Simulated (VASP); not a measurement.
# PbO (P6_3mc) in VASP: dielectric tensor with r2SCAN

Aim: the dielectric tensor of PbO with r2SCAN.

All numbers are computed with VASP 6.6.1; they aren't measurements. Logs are shortened: lines on timing, memory, paths and dates and some standing lists are left out, and cuts for length are marked.

## (1) The cell of the first run

The structure is hexagonal, space group P6_3mc (No. 186). The conventional cell has a = 4.197 Å, b = 4.197 Å, c = 5.622 Å, α = 90.00°, β = 90.00°, γ = 120.00°. Pb (site symmetry 3m) has 4 O at 2.33 to 2.47 Å within 3.1 Å. O (site symmetry 3m) has 4 Pb at 2.33 to 2.47 Å within 3.1 Å.

## (2) Dielectric tensor, r2SCAN

File INCAR:

```
SYSTEM = PbO
ALGO = Normal ; EDIFF = 1E-8
ENCUT = 520 ; ISIF = 2
ISMEAR = 0 ; LASPH = .True.
LCALCEPS = .True. ; LCHARG = .False.
LMIXTAU = .True. ; LREAL = .False.
LWAVE = .False. ; METAGGA = R2SCAN
NELM = 80 ; PREC = Accurate
SIGMA = 0.01
```

File KPOINTS:

```
k-points
0
Gamma
  6 6 4
  0 0 0
```

File POSCAR:

```
PbO
1.0
    4.1968627715      0.0000000000      0.0000000000
   -2.0984313858      3.6345897763      0.0000000000
    0.0000000000      0.0000000000      5.6222891698
Pb O
2 2
Direct
    0.3333333333      0.6666666667     -0.0195315528
    0.6666666667      0.3333333333      0.4804684472
    0.3333333333      0.6666666667      0.3945315528
    0.6666666667      0.3333333333      0.8945315528
```

Potentials or basis: VASP PAW PBE potentials, release 64 (Pb_d, O).

Command:

```
$ cat potpaw_PBE.64/Pb_d/POTCAR potpaw_PBE.64/O/POTCAR > POTCAR
$ mpirun -np 1 vasp_std > vasp.out
```

OUTCAR:

```text
SYSTEM = PbO
   EDIFF = 1E-8
   ENCUT = 520
   ISIF = 2
   ISMEAR = 0
   LASPH = .True.
   LREAL = .False.
   METAGGA = R2SCAN
   NELM = 80
   PREC = Accurate

 ion  position               nearest neighbor table
   1  0.333  0.667  0.980-   3 2.33   4 2.47   4 2.47   4 2.47   2 3.71   2 3.71   2 3.71   2 3.71
                             2 3.71   2 3.71
   2  0.667  0.333  0.480-   4 2.33   3 2.47   3 2.47   3 2.47   1 3.71   1 3.71   1 3.71   1 3.71
                             1 3.71   1 3.71
   3  0.333  0.667  0.395-   1 2.33   2 2.47   2 2.47   2 2.47
   4  0.667  0.333  0.895-   2 2.33   1 2.47   1 2.47   1 2.47

  LATTYP: Found a hexagonal cell.
 ALAT       =     4.1968627715
 C/A-ratio  =     1.3396409356

  Lattice vectors:

 A1 = (   4.1968627715,   0.0000000000,   0.0000000000)
 A2 = (  -2.0984313858,   3.6345897763,   0.0000000000)
 A3 = (   0.0000000000,   0.0000000000,   5.6222891698)

Analysis of symmetry for initial positions (statically):
=====================================================================
 Subroutine PRICEL returns:
 Original cell was already a primitive cell.

 Routine SETGRP: Setting up the symmetry group for a
 hexagonal supercell.

 Subroutine GETGRP returns: Found 12 space group operations
 (whereof  6 operations were pure point group operations)
 out of a pool of 24 trial point group operations.

The static configuration has the point symmetry C_3v.
 The point group associated with its full space group is C_6v.

Analysis of symmetry for dynamics (positions and initial velocities):
=====================================================================
 Subroutine PRICEL returns:
 Original cell was already a primitive cell.

 Routine SETGRP: Setting up the symmetry group for a
 hexagonal supercell.

 Subroutine GETGRP returns: Found 12 space group operations
 (whereof  6 operations were pure point group operations)
 out of a pool of 24 trial point group operations.

The dynamic configuration has the point symmetry C_3v.
 The point group associated with its full space group is C_6v.

 Subroutine INISYM returns: Found 12 space group operations
 (whereof  6 operations are pure point group operations),
 and found     1 'primitive' translations

----------------------------------------------------------------------------------------

                                     Primitive cell

  volume of cell :      85.7617

  direct lattice vectors                    reciprocal lattice vectors
     4.196862772  0.000000000  0.000000000     0.238273218  0.137567107  0.000000000
    -2.098431386  3.634589776  0.000000000     0.000000000  0.275134214  0.000000000
     0.000000000  0.000000000  5.622289170     0.000000000  0.000000000  0.177863495

  length of vectors
     4.196862772  4.196862772  5.622289170     0.275134214  0.275134214  0.177863495

  position of ions in fractional coordinates (direct lattice)
     0.333333333  0.666666667  0.980468447
     0.666666667  0.333333333  0.480468447
     0.333333333  0.666666667  0.394531553
     0.666666667  0.333333333  0.894531553

  ion indices of the primitive-cell ions
   primitive index   ion index
                 1           1
                 2           2
                 3           3
                 4           4

----------------------------------------------------------------------------------------

 KPOINTS: k-points

Automatic generation of k-mesh.
 Grid dimensions read from file:
 generate k-points for:    6    6    4

 Generating k-lattice:

  Cartesian coordinates                     Fractional coordinates (reciprocal lattice)
     0.039712203  0.022927851  0.000000000     0.166666667 -0.000000000  0.000000000
     0.000000000  0.045855702  0.000000000     0.000000000  0.166666667  0.000000000
     0.000000000  0.000000000  0.044465874     0.000000000  0.000000000  0.250000000

  Length of vectors
     0.045855702  0.045855702  0.044465874

  Shift w.r.t. Gamma in fractional coordinates (k-lattice)
     0.000000000  0.000000000  0.000000000

 Subroutine IBZKPT returns following result:
 ===========================================

 Found     21 irreducible k-points:

 Following reciprocal coordinates:
            Coordinates               Weight
  0.000000  0.000000  0.000000      1.000000
  0.166667 -0.000000  0.000000      6.000000
  0.333333 -0.000000  0.000000      6.000000
  0.500000  0.000000  0.000000      3.000000
  0.166667  0.166667  0.000000      6.000000
  0.333333  0.166667  0.000000     12.000000
[... 13 lines left out ...]
  0.333333  0.166667  0.500000     12.000000
  0.333333  0.333333  0.500000      2.000000
   k-points           NKPTS =     21   k-points in BZ     NKDIM =     21   number of bands    NBANDS=     24
   number of dos      NEDOS =    301   number of ions     NIONS =      4
   total plane-waves  NPLWV =  43008
   dimension x,y,z NGX =    32 NGY =   32 NGZ =   42
   dimension x,y,z NGXF=    64 NGYF=   64 NGZF=   84
   ions per type =               2   2
   NGX,Y,Z   is equivalent  to a cutoff of  12.68, 12.68, 12.42 a.u.
   NGXF,Y,Z  is equivalent  to a cutoff of  25.35, 25.35, 24.84 a.u.
 SYSTEM =  PbO
   PREC   = accura    normal or accurate (medium, high low for compatibility)
   ISTART =      0    job   : 0-new  1-cont  2-samecut
   ICHARG =      2    charge: 1-file 2-atom 10-const
   ISPIN  =      1    spin polarized calculation?
   LNONCOLLINEAR =      F non collinear calculations
   LSORBIT =      F    spin-orbit coupling
   LASPH  =      T    aspherical Exc in radial PAW
   ENCUT  =  520.0 eV  38.22 Ry    6.18 a.u.   7.80  7.80 10.45*2*pi/ulx,y,z
   NELM   =     80;   NELMIN=  2; NELMDL= -5     # of ELM steps
   EDIFF  = 0.1E-07   stopping-criterion for ELM
   LREAL  =      F    real-space projection
   EDIFFG = 0.1E-06   stopping-criterion for IOM
   NSW    =      0    number of steps for IOM
   IBRION =     -1    ionic relax: 0-MD 1-quasi-New 2-CG
   NFREE  =      0    steps in history (QN), initial steepest desc. (CG)
   ISIF   =      2    stress and relaxation
   ISYM   =      2    0-nonsym 1-usesym 2-fastsym
   POTIM  = 0.5000    time-step for ionic-motion
   TEBEG  =    0.0;   TEEND  =   0.0 temperature during run
   PSTRESS=    0.0 pullay stress
   NELECT =      40.0000    total number of electrons
   NUPDOWN=      -1.0000    fix difference up-down
   EMIN   =  10.00;   EMAX   =-10.00  energy-range for DOS
   EFERMI =   0.00;   METHOD = LEGACY
   ISMEAR =     0;   SIGMA  =   0.01  broadening in eV -4-tet -1-fermi 0-gaus
   EFERMI_NEDOS =   21; number of points for ismear=-14 and -15
   IALGO  =     38    algorithm
   IMIX   =      4    mixing-type and parameters
     AMIX     =   0.40;   BMIX     =  1.00
     AMIX_MAG =   1.60;   BMIX_MAG =  1.00
  volume/ion in A,a.u.               =      21.44       144.69
  Fermi-wavevector in a.u.,A,eV,Ry     =   1.269591  2.399178 21.930692  1.611860
  Thomas-Fermi vector in A             =   2.402624
   LORBIT       =      0    0 simple, 1 ext, 2 COOP (PROOUT), +10 PAW based schemes
   METAGGA = R2SCAN    functional components
   LHFCALC =     F    Hartree Fock is set to
   AEXX    =    0.0000 exact exchange contribution
   IVDW    =     0    specifies the selected vdW correction
   LEPSILON=     F    determine dielectric tensor
   LRPA    =     F    only Hartree local field effects (RPA)
   LRPA       =     F
 non-spin polarized calculation
 Gauss-broadening in eV      SIGMA  =   0.01
  energy-cutoff  :      520.00
  volume of cell :       85.76
 maximum number of plane-waves:      2360
 NGX is ok and might be reduce to    32

 Total electronic dipole moment: p[elc]=(    -0.00000    -0.00000     1.81298 ) |e| Angst

 number of electron      39.9999994 magnetization

 Free energy of the ion-electron system (eV)
  ---------------------------------------------------
  ext. energy  EPLUGINS =         0.00000000
  ---------------------------------------------------
  free energy    TOTEN  =      -128.57416204 eV

  energy without entropy =     -128.57416204  energy(sigma->0) =     -128.57416204

 E-fermi :   4.5200     XC(G=0): -10.0471

 val. band max:        4.4590650870   @ k =   0.3333   0.3333   0.5000
 cond. band min:   10000.0000000000   @ k =   0.0000   0.0000   0.0000
 fundamental gap:   9995.5409349130
 Fermi energy:         4.5200468027

 k-point     1 :       0.0000    0.0000    0.0000
  band No.  band energies     occupation
      1     -14.3045      2.00000
      2     -14.1955      2.00000
      3     -12.2601      2.00000
      4     -12.2601      2.00000
      5     -12.2271      2.00000
      6     -12.2271      2.00000
[... 16 lines left out ...]
     23   10000.0000      0.00000
     24   10000.0000      0.00000

 k-point     2 :       0.1667   -0.0000    0.0000
  band No.  band energies     occupation
      1     -14.2934      2.00000
      2     -14.1951      2.00000
      3     -12.2611      2.00000
      4     -12.2362      2.00000
      5     -12.2159      2.00000
      6     -12.2150      2.00000
[... 16 lines left out ...]
     23   10000.0000      0.00000
     24   10000.0000      0.00000

 k-point     3 :       0.3333   -0.0000    0.0000
  band No.  band energies     occupation
      1     -14.2691      2.00000
      2     -14.2032      2.00000
      3     -12.2717      2.00000
      4     -12.2392      2.00000
      5     -12.1902      2.00000
      6     -12.1886      2.00000
[... 16 lines left out ...]
     23   10000.0000      0.00000
     24   10000.0000      0.00000
[... 514 lines left out ...]
 k-point    23 :      -0.3333    0.3333    0.0000
  band No.  band energies     occupation
      1     -14.2691      2.00000
      2     -14.2032      2.00000
      3     -12.2717      2.00000
      4     -12.2392      2.00000
      5     -12.1902      2.00000
      6     -12.1886      2.00000
[... 16 lines left out ...]
     23   10000.0000      0.00000
     24   10000.0000      0.00000

 k-point    24 :      -0.5000    0.5000    0.0000
  band No.  band energies     occupation
      1     -14.2527      2.00000
      2     -14.2150      2.00000
      3     -12.2780      2.00000
      4     -12.2425      2.00000
      5     -12.1757      2.00000
      6     -12.1696      2.00000
[... 16 lines left out ...]
     23   10000.0000      0.00000
     24   10000.0000      0.00000

 [... further k-points ...]

------------------------ aborting loop because EDIFF is reached ----------------------------------------

            Ionic dipole moment: p[ion]=(     0.00000     0.00000    46.03247 ) |e| Angst

 Total electronic dipole moment: p[elc]=(     0.00000    -0.00000     1.83982 ) |e| Angst

 MACROSCOPIC STATIC DIELECTRIC TENSOR (including local field effects)
 ------------------------------------------------------
           6.525700    -0.000000     0.000000
          -0.000000     6.525700     0.000000
           0.000000    -0.000000     6.663524
 ------------------------------------------------------

 PIEZOELECTRIC TENSOR (including local field effects) (e Angst)
          XX          YY          ZZ          XY          YZ          ZX
  --------------------------------------------------------------------------------
  x     0.00000     0.00000     0.00000     0.00000    -0.00000     2.41549
  y     0.00000    -0.00000     0.00000     0.00000     2.41548    -0.00000
  z     2.34215     2.34215    -7.45043    -0.00000     0.00000     0.00000

 PIEZOELECTRIC TENSOR (including local field effects) (C/m^2)
          XX          YY          ZZ          XY          YZ          ZX
  --------------------------------------------------------------------------------
  x     0.00000     0.00000     0.00000     0.00000    -0.00000     0.45126
  y     0.00000    -0.00000     0.00000     0.00000     0.45125    -0.00000
  z     0.43755     0.43755    -1.39187    -0.00000     0.00000     0.00000

 BORN EFFECTIVE CHARGES (including local field effects) (in |e|, cummulative output)
 ---------------------------------------------------------------------------------
 ion    1
    1     2.40067    -0.00000     0.00000
    2    -0.00000     2.40067    -0.00000
    3     0.00000     0.00000     3.01221
 ion    2
    1     2.40067    -0.00000    -0.00000
    2    -0.00000     2.40067     0.00000
    3     0.00000     0.00000     3.01221
 ion    3
    1    -2.40067     0.00000     0.00000
    2     0.00000    -2.40067    -0.00000
    3     0.00000    -0.00000    -3.01221
 ion    4
    1    -2.40067     0.00000    -0.00000
    2     0.00000    -2.40067     0.00000
    3    -0.00000     0.00000    -3.01221

  FORCE on cell =-STRESS in cart. coord.  units (eV):
  Direction    XX          YY          ZZ          XY          YZ          ZX
  --------------------------------------------------------------------------------------
  -------------------------------------------------------------------------------------
  Total        0.1200760      0.1200760      0.1955277     -0.0000000     -0.0000000      0.0000000
  in kB        2.2432284      2.2432284      3.6527970     -0.0000000     -0.0000000      0.0000000
  external PRESSURE =       2.7130846 kB  Pullay stress =       0.0000000 kB

 VOLUME and BASIS-vectors are now :
 -----------------------------------------------------------------------------
  energy-cutoff  :      520.00
  volume of cell :       85.76
      direct lattice vectors                 reciprocal lattice vectors
     4.196862772  0.000000000  0.000000000     0.238273218  0.137567107  0.000000000
    -2.098431386  3.634589776  0.000000000     0.000000000  0.275134214  0.000000000
     0.000000000  0.000000000  5.622289170     0.000000000  0.000000000  0.177863495

 POSITION                                       TOTAL-FORCE (eV/Angst)
 -----------------------------------------------------------------------------------
     -0.00000      2.42306      5.51248         0.000000      0.000000     -0.037949
      2.09843      1.21153      2.70133        -0.000000     -0.000000     -0.037949
     -0.00000      2.42306      2.21817         0.000000      0.000000      0.037949
      2.09843      1.21153      5.02932        -0.000000      0.000000      0.037949
 -----------------------------------------------------------------------------------
    total drift:                               -0.000000      0.000000     -0.001631

  FREE ENERGIE OF THE ION-ELECTRON SYSTEM (eV)
  ---------------------------------------------------
  free  energy   TOTEN  =      -128.5741620409 eV

  energy  without entropy=     -128.5741620409  energy(sigma->0) =     -128.57416204
```

Run time: 31 min. Hardware: 1 thread of Intel Xeon 6975P-C (Granite Rapids), shared host; peak memory 0.69 GiB.

Results:

```yaml
Band_gap_on_the_k_mesh: 2.04 eV (least direct gap 2.33 eV)
Electronic_dielectric_tensor_diagonal: 6.53, 6.53, 6.66
Born_charges_mean_of_the_diagonal: Pb +2.60; O -2.60 e
```

Levels at points of the mesh, in eV from the valence-band top:
```tsv
k point	band 17	band 18	band 19	band 20	band 21	band 22	band 23	band 24
(0.00, 0.00, 0.00)	-3.06	-2.31	-2.30	-2.30	4.05	4.95	4.95	5.70
(0.50, 0.00, 0.00)	-3.14	-2.70	-1.02	-0.84	2.28	3.69	5.19	5.68
(0.00, 0.00, 0.50)	-2.66	-2.66	-1.68	-1.68	3.87	3.87	5.09	5.09
(0.50, 0.00, 0.50)	-2.80	-2.80	-0.68	-0.68	2.04	2.04	5.11	5.11
```

Electronic dielectric tensor:
```
6.53 0.00 0.00
0.00 6.53 0.00
0.00 0.00 6.66
```

Born effective charge tensors (e):
atom 1, Pb
```
2.40 0.00 0.00
0.00 2.40 0.00
0.00 0.00 3.01
```
atom 2, Pb
```
2.40 0.00 0.00
0.00 2.40 0.00
0.00 0.00 3.01
```
atom 3, O
```
-2.40  0.00  0.00
 0.00 -2.40  0.00
 0.00  0.00 -3.01
```
atom 4, O
```
-2.40  0.00  0.00
 0.00 -2.40  0.00
 0.00  0.00 -3.01
```

Dipole moments of the cell (e·Å, modulo the quantum; the electronic one includes what the last applied field induces): ionic 0.000, 0.000, 46.032; electronic 0.000, 0.000, 1.840

Caveat: the structure was generated, so it needn't be the stable form of PbO; the PAW data sets were made with another functional, which shifts forces and pressure a little; spin-orbit coupling is left out, which moves the levels of the heavy elements.

Where the log of VASP gives a gap of about 10000 eV, its empty bands hold a placeholder energy. The results here don't use that gap.

A field or a displacement lowers the symmetry, so a later listing in VASP's log can have more k points than the NKPTS at its start.

A closer look at the VASP input:

There is a warning in the output of the VASP run above:

```
One or more components of EFIELD_PEAD are too large for comfort. In
all probability, you are too near to the onset of Zener tunneling.
Possible SOLUTIONS:
) Choose a smaller electric field.
) Use a less dense grid of k-points.
```

The finite field is too strong for this gap and k mesh. Near the onset of Zener tunnelling the polarised state is no longer stable, and the response needn't be linear. A weaker field also needs a tight EDIFF, as the signal shrinks with it.

The run was repeated with this line in the INCAR, all else as before:

```
EFIELD_PEAD = 0.002 0.002 0.002
```

The warning no longer appears.

|  | first run | second run |
| --- | --- | --- |
| electronic dielectric constant, mean of the diagonal | 6.57 | 6.60 |
| largest Born charge in size, mean of the diagonal (e) | 2.60 | 2.64 |

With the change the largest Born charge rises by 0.04 e. The weaker field's signal is nearer the noise of the electronic convergence, so the difference is a guide to the uncertainty rather than a correction.

Both runs used VASP 6.6.1, the later one in a build with local bug fixes that don't change this comparison. The second took 43 min on one core of an Intel Xeon Platinum 8259CL, on a shared host.
